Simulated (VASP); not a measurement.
Fe:

```
CELL_PARAMETERS angstrom
2.55376 0.00000 0.00000
-1.27688 2.21162 0.00000
0.00000 0.00000 8.34057
ATOMIC_POSITIONS crystal
Fe 0.00000 0.00000 0.00000
Fe 0.00000 0.00000 0.50000
Fe 0.33333 0.66667 0.25000
Fe 0.66667 0.33333 0.75000
```

This isn't the form of Fe at room conditions, which is bcc.

```yaml
Program: VASP 6.6.1
Task: relaxation of cell and atoms
Functional: PBE
Potentials_or_basis: VASP PAW PBE potentials, release 64 (Fe)
Cutoff: 600 eV
k_mesh: 14 × 14 × 4
Occupations: fermi-dirac, width 0.1 eV
Spin: no spin polarisation
```

At the start: pressure -28.5 GPa; volume 11.78 Å³/atom.

Q: How do energy, volume and symmetry change on relaxing?

A: Over 9 steps the energy falls by 159.0 meV/atom and the volume is 10.24 Å³/atom (-13.1 %); space group P6_3/mmc (No. 194, to 0.1 Å) before and after.

The path:
```
step  energy change (eV)  largest force (eV/Å)  pressure (GPa)  volume (Å³)
   1              0.0000                0.0000          -28.55        47.11
   2              0.7456                0.0000           77.62        34.20
   3             -0.6327                0.0000           -1.64        41.18
   4             -0.6341                0.0000           -0.32        40.99
   5             -0.6341                0.0000            0.50        40.87
   6             -0.6358                0.0000            0.44        40.88
   7             -0.6359                0.0000            0.43        40.88
   8             -0.6359                0.0000           -0.55        41.02
   9             -0.6360                0.0000            0.03        40.94
```

Final structure:
```xyz
4
Lattice="2.4490 0.0000 0.0000 -1.2245 2.1209 0.0000 0.0000 0.0000 7.8825" Properties=species:S:1:pos:R:3 pbc="T T T"
Fe    0.0000    0.0000    0.0000
Fe    0.0000    0.0000    3.9412
Fe    0.0000    1.4139    1.9706
Fe    1.2245    0.7070    5.9119
```

Caveat: the highest band isn't always empty, so the run may have too few bands; the run has no spin polarisation.

The PBE cell relaxation behind this (4 atoms in its input) needed 12 min of wall time on one MPI rank of AMD EPYC 7R43 (Zen 3). Command: `mpirun -np 1 vasp_std > vasp.out`. The host was shared with other jobs, which can slow a run.

Refining the calculation:

There is a warning in the output of the VASP run above:

```
Your highest band is occupied at some k-points! Unless you are
performing a calculation for an insulator or semiconductor, without
unoccupied bands, you have included TOO FEW BANDS!! Please increase
the parameter NBANDS in file INCAR to ensure that the highest band
is unoccupied at all k-points. It is always recommended to include
a few unoccupied bands to accelerate the convergence of
molecular-dynamics runs (even for insulators or semiconductors),
since the presence of unoccupied bands improves wavefunction
prediction and helps to suppress 'band-crossings'.
```

With 20 bands the highest one wasn't always empty. A run without an empty band can't tell whether further states should be occupied, and if they should, its results are off.

So the calculation was run again with this line in the INCAR, and nothing else changed:

```
NBANDS = 28
```

The warning no longer appears.

|  | first run | second run |
| --- | --- | --- |
| relaxed volume per atom (Å³) | 10.24 | 10.24 |
| relaxed length of the first cell vector (Å) | 2.449 | 2.449 |
| relaxed length of the third cell vector (Å) | 7.882 | 7.882 |

Here the values hardly move, which could only be known by checking.

Both runs used VASP 6.6.1, the later one in a build with local bug fixes. The second took 8.7 min on one core of an Intel Xeon Platinum 8375C, on a shared host.
